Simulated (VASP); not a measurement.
# Si5Ge (P-3m1) in VASP: relaxation of cell and atoms with PBE

Aim: the relaxation of cell and atoms of Si5Ge with PBE.

All numbers are computed with VASP 6.6.1; they aren't measurements. Logs are shortened: lines on timing, memory, paths and dates and some standing lists are left out, and cuts for length are marked.

### 1 The cell of the first run

Symmetry: P-3m1, No. 164, trigonal system. Conventional cell: a = 2.859 Å, b = 2.859 Å, c = 13.524 Å, α = 90.00°, β = 90.00°, γ = 120.00°. Si (site symmetry 3m) has 12 Si at 2.57 to 2.86 Å within 3.4 Å. Si (site symmetry 3m) has 9 Si at 2.57 to 2.86 Å and 3 Ge at 3.19 Å within 3.4 Å. Si (site symmetry -3m) has 12 Si at 2.64 to 2.86 Å within 3.5 Å. Ge (site symmetry -3m) has 6 Ge at 2.86 Å and 6 Si at 3.19 Å within 3.8 Å.

### 2 Relaxation of cell and atoms, PBE

Input file INCAR:

```
SYSTEM = Si5Ge
PREC     = Accurate       ! precision mode
ENCUT    = 600            ! plane-wave cutoff, eV
EDIFF    = 1E-6           ! SCF threshold, eV
ISMEAR   = 0              ! smearing method
SIGMA    = 0.1            ! smearing width, eV
LREAL    = .FALSE.        ! projectors in reciprocal space
LASPH    = .TRUE.         ! aspherical terms in the spheres
NELM     = 100            ! most SCF steps
ALGO     = Normal         ! electronic algorithm
ISIF     = 3              ! what is computed and relaxed
LWAVE    = .FALSE.        ! write WAVECAR
LCHARG   = .FALSE.        ! write CHGCAR
GGA      = PE             ! functional
IBRION   = 2              ! ionic algorithm
NSW      = 100            ! ionic steps
EDIFFG   = -0.01          ! ionic threshold
```

Input file KPOINTS:

```
Automatic mesh
0
G
  18 18 4
  0 0 0
```

Input file POSCAR:

```
Si5Ge
1.0
    2.8592084173      0.0000000000      0.0000000000
   -1.4296042086      2.4761471241      0.0000000000
    0.0000000000      0.0000000000     13.5244638180
Si Ge
5 1
Direct
    0.6666666667      0.3333333333      0.6520568451
    0.3333333333      0.6666666667      0.7980151936
    0.6666666667      0.3333333333      0.2019848064
    0.3333333333      0.6666666667      0.3479431549
    0.0000000000      0.0000000000      0.5000000000
    0.0000000000      0.0000000000      0.0000000000
```

Potentials or basis: VASP PAW PBE potentials, release 64 (Si, Ge_d).

Command:

```sh
$ cat potpaw_PBE.64/Si/POTCAR potpaw_PBE.64/Ge_d/POTCAR > POTCAR
$ mpirun -np 1 vasp_std > vasp.out
```

OUTCAR:

```text
SYSTEM = Si5Ge
   PREC = Accurate
   ENCUT = 600
   EDIFF = 1E-6
   ISMEAR = 0
   LREAL = .FALSE.
   LASPH = .TRUE.
   NELM = 100
   ISIF = 3
   GGA = PE
   IBRION = 2
   NSW = 100
   EDIFFG = -0.01

 ion  position               nearest neighbor table
   1  0.667  0.333  0.652-   2 2.57   2 2.57   2 2.57   5 2.64   5 2.64   5 2.64
   2  0.333  0.667  0.798-   1 2.57   1 2.57   1 2.57
   3  0.667  0.333  0.202-   4 2.57   4 2.57   4 2.57
   4  0.333  0.667  0.348-   3 2.57   3 2.57   3 2.57   5 2.64   5 2.64   5 2.64
   5  0.000  0.000  0.500-   1 2.64   4 2.64   4 2.64   1 2.64   1 2.64   4 2.64
   6  0.000  0.000  0.000-

  LATTYP: Found a hexagonal cell.
 ALAT       =     2.8592084173
 C/A-ratio  =     4.7301426983

  Lattice vectors:

 A1 = (   2.8592084173,   0.0000000000,   0.0000000000)
 A2 = (  -1.4296042086,   2.4761471241,   0.0000000000)
 A3 = (   0.0000000000,   0.0000000000,  13.5244638180)

Analysis of symmetry for initial positions (statically):
=====================================================================
 Subroutine PRICEL returns:
 Original cell was already a primitive cell.

 Routine SETGRP: Setting up the symmetry group for a
 hexagonal supercell.

 Subroutine GETGRP returns: Found 12 space group operations
 (whereof 12 operations were pure point group operations)
 out of a pool of 24 trial point group operations.

The static configuration has the point symmetry D_3d.

Analysis of symmetry for dynamics (positions and initial velocities):
=====================================================================
 Subroutine PRICEL returns:
 Original cell was already a primitive cell.

 Routine SETGRP: Setting up the symmetry group for a
 hexagonal supercell.

 Subroutine GETGRP returns: Found 12 space group operations
 (whereof 12 operations were pure point group operations)
 out of a pool of 24 trial point group operations.

The dynamic configuration has the point symmetry D_3d.

 Subroutine INISYM returns: Found 12 space group operations
 (whereof 12 operations are pure point group operations),
 and found     1 'primitive' translations

----------------------------------------------------------------------------------------

                                     Primitive cell

  volume of cell :      95.7508

[... 110 lines left out ...]
   EFERMI =   0.00;   METHOD = LEGACY
   ISMEAR =     0;   SIGMA  =   0.10  broadening in eV -4-tet -1-fermi 0-gaus
   EFERMI_NEDOS =   21; number of points for ismear=-14 and -15
   IALGO  =     38    algorithm
   IMIX   =      4    mixing-type and parameters
     AMIX     =   0.40;   BMIX     =  1.00
     AMIX_MAG =   1.60;   BMIX_MAG =  1.00
  volume/ion in A,a.u.               =      15.96       107.69
  Fermi-wavevector in a.u.,A,eV,Ry     =   1.159276  2.190715 18.285169  1.343922
  Thomas-Fermi vector in A             =   2.295871
   LORBIT       =      0    0 simple, 1 ext, 2 COOP (PROOUT), +10 PAW based schemes
   GGA     = PE    functional components
   LHFCALC =     F    Hartree Fock is set to
   AEXX    =    0.0000 exact exchange contribution
   IVDW    =     0    specifies the selected vdW correction
   LEPSILON=     F    determine dielectric tensor
   LRPA    =     F    only Hartree local field effects (RPA)
 conjugate gradient relaxation of ions
 non-spin polarized calculation
 Gauss-broadening in eV      SIGMA  =   0.10
  energy-cutoff  :      600.00
  volume of cell :       95.75
 maximum number of plane-waves:      3232
 NGX is ok and might be reduce to    24

--------------------------------------- Ionic step        1  -------------------------------------------

 number of electron      33.9999998 magnetization

 Free energy of the ion-electron system (eV)
  ---------------------------------------------------
  ext. energy  EPLUGINS =         0.00000000
  ---------------------------------------------------
  free energy    TOTEN  =       -28.34688102 eV

  energy without entropy =      -28.33510343  energy(sigma->0) =      -28.34099222

------------------------ aborting loop because EDIFF is reached ----------------------------------------

  FORCE on cell =-STRESS in cart. coord.  units (eV):
  Direction    XX          YY          ZZ          XY          YZ          ZX
  --------------------------------------------------------------------------------------
  -------------------------------------------------------------------------------------
  Total        0.1561207      0.1561207     -0.6079460      0.0000000     -0.0000000     -0.0000000
  in kB        2.6123342      2.6123342    -10.1726313      0.0000000     -0.0000000     -0.0000000
  external PRESSURE =      -1.6493210 kB  Pullay stress =       0.0000000 kB
[... 101 lines left out ...]
  FREE ENERGIE OF THE ION-ELECTRON SYSTEM (eV)
  ---------------------------------------------------
  free  energy   TOTEN  =       -28.4011456324 eV

  energy  without entropy=      -28.3907814127  energy(sigma->0) =      -28.39596352

[... ionic steps 4 to 10 ...]

--------------------------------------- Ionic step       11  -------------------------------------------

 number of electron      34.0000017 magnetization

------------------------ aborting loop because EDIFF is reached ----------------------------------------
[... 75 lines left out ...]
--------------------------------------- Ionic step       13  -------------------------------------------

 number of electron      34.0000016 magnetization

 Free energy of the ion-electron system (eV)
  ---------------------------------------------------
  ext. energy  EPLUGINS =         0.00000000
  ---------------------------------------------------
  free energy    TOTEN  =       -28.44121876 eV

  energy without entropy =      -28.43062874  energy(sigma->0) =      -28.43592375

 E-fermi :   9.1553     XC(G=0): -11.1051

 val. band max:        9.1532475529   @ k =   0.2222   0.2222   0.2500
 cond. band min:       9.1574149177   @ k =   0.3889   0.1667   0.0000
 fundamental gap:      0.0041673648
 Fermi energy:         9.1553300101

 k-point     1 :       0.0000    0.0000    0.0000
  band No.  band energies     occupation
      1     -15.7085      2.00000
      2     -15.6853      2.00000
      3     -15.6853      2.00000
      4     -15.6121      2.00000
      5     -15.6121      2.00000
      6      -4.9877      2.00000
[... 565 lines left out ...]
     20       9.7597      0.00000
     21      10.0821      0.00000

 [... further k-points ...]
[... 5 lines left out ...]
  --------------------------------------------------------------------------------------
  -------------------------------------------------------------------------------------
  Total       -0.0392761     -0.0392761     -0.0589809     -0.0000000     -0.0000000     -0.0000000
  in kB       -0.6723512     -0.6723512     -1.0096695     -0.0000000     -0.0000000     -0.0000000
  external PRESSURE =      -0.7847906 kB  Pullay stress =       0.0000000 kB
[... 21 lines left out ...]
  FREE ENERGIE OF THE ION-ELECTRON SYSTEM (eV)
  ---------------------------------------------------
  free  energy   TOTEN  =       -28.4412187587 eV

  energy  without entropy=      -28.4306287443  energy(sigma->0) =      -28.43592375

 reached required accuracy - stopping structural energy minimisation
```

CONTCAR:

```text
Si5Ge
   1.00000000000000
     2.8650044873823073    0.0000000000000904   -0.0000000000000000
    -1.4325022436409747    2.4811666680333686    0.0000000000000000
    -0.0000000000000002   -0.0000000000000002   13.1662353581095513
  Si              Ge
     5     1
Direct
     0.6666666667000030    0.3333333332999970    0.6558589425191562
     0.3333333332999970    0.6666666667000030    0.8124086784187378
     0.6666666667000030    0.3333333332999970    0.1875913215812623
     0.3333333332999970    0.6666666667000030    0.3441410574808438
     0.0000000000000000    0.0000000000000000    0.5000000000000000
     0.0000000000000000    0.0000000000000000    0.0000000000000000

  0.00000000E+00  0.00000000E+00  0.00000000E+00
  0.00000000E+00  0.00000000E+00  0.00000000E+00
  0.00000000E+00  0.00000000E+00  0.00000000E+00
  0.00000000E+00  0.00000000E+00  0.00000000E+00
  0.00000000E+00  0.00000000E+00  0.00000000E+00
  0.00000000E+00  0.00000000E+00  0.00000000E+00
```

It took 66 min on 1 thread of AMD EPYC 7R13, shared host; peak memory 0.48 GiB.

Results:

| Item | Value |
| --- | --- |
| Free energy | -28.4412 eV |
| Relaxed volume | 15.60 Å³/atom |
| Relaxed cell | a = 2.865 Å, b = 2.865 Å, c = 13.166 Å, α = 90.00°, β = 90.00°, γ = 120.00° |
| Space group after relaxing (to 0.1 Å) | P-3m1 (No. 164) |
| Energy gained by relaxing | 15.7 meV/atom |
| Ionic steps | 13 |
| Pressure after relaxing | -0.1 GPa |

Forces in eV/Å, atoms in the order of the input:
```
Si   0.000  0.000 -0.002
Si   0.000  0.000 -0.002
Si   0.000  0.000  0.002
Si   0.000  0.000  0.002
Si   0.000  0.000  0.000
Ge   0.000  0.000  0.000
```

Step by step:
| step | energy change (eV) | largest force (eV/Å) | pressure (GPa) | volume (Å³) |
| --- | --- | --- | --- | --- |
| 1 | 0.0000 | 0.4710 | -0.16 | 95.75 |
| 2 | -0.0270 | 0.3667 | -0.30 | 95.52 |
| 3 | -0.0543 | 0.2309 | -0.34 | 94.95 |
| 4 | -0.0654 | 0.2126 | 0.08 | 94.17 |
| 5 | -0.0767 | 0.1666 | 1.44 | 91.97 |
| 6 | -0.0823 | 0.1426 | 1.23 | 92.20 |
| 7 | -0.0893 | 0.1022 | 0.67 | 92.65 |
| 8 | -0.0889 | 0.1234 | -0.33 | 93.55 |
| 9 | -0.0914 | 0.0755 | 0.16 | 93.09 |
| 10 | -0.0925 | 0.0620 | 0.07 | 93.19 |
| 11 | -0.0937 | 0.0380 | 0.00 | 93.36 |
| 12 | -0.0942 | 0.0157 | -0.07 | 93.69 |
| 13 | -0.0943 | 0.0024 | -0.08 | 93.59 |

Final structure:
```
Si Ge
1.0
     2.86500    0.00000    0.00000
    -1.43250    2.48117    0.00000
     0.00000    0.00000   13.16624
Si Ge
5 1
Direct
  0.66667 0.33333 0.65586
  0.33333 0.66667 0.81241
  0.66667 0.33333 0.18759
  0.33333 0.66667 0.34414
  0.00000 0.00000 0.50000
  0.00000 0.00000 0.00000
```

Caveat: the highest band isn't always empty, so the run may have too few bands.

Follow-up:

There is a warning in the output of the VASP run above:

```
Your highest band is occupied at some k-points! Unless you are
performing a calculation for an insulator or semiconductor, without
unoccupied bands, you have included TOO FEW BANDS!! Please increase
the parameter NBANDS in file INCAR to ensure that the highest band
is unoccupied at all k-points. It is always recommended to include
a few unoccupied bands to accelerate the convergence of
molecular-dynamics runs (even for insulators or semiconductors),
since the presence of unoccupied bands improves wavefunction
prediction and helps to suppress 'band-crossings'.
```

With 21 bands the highest one wasn't always empty. A run without an empty band can't tell whether further states should be occupied, and if they should, its results are off.

The run was repeated with this line in the INCAR, all else as before:

```
NBANDS = 30
```

The warning no longer appears.

|  | first run | second run |
| --- | --- | --- |
| energy per atom, σ → 0 (eV) | -4.7393 | -4.7406 |
| relaxed volume per atom (Å³) | 15.60 | 15.57 |
| relaxed length of the first cell vector (Å) | 2.865 | 2.862 |
| relaxed length of the third cell vector (Å) | 13.166 | 13.170 |

Here the values hardly move, which could only be known by checking.

Both runs used VASP 6.6.1, the later one in a build with local bug fixes. The second took 26 min on one core of an Intel Xeon 6975P-C, on a shared host.
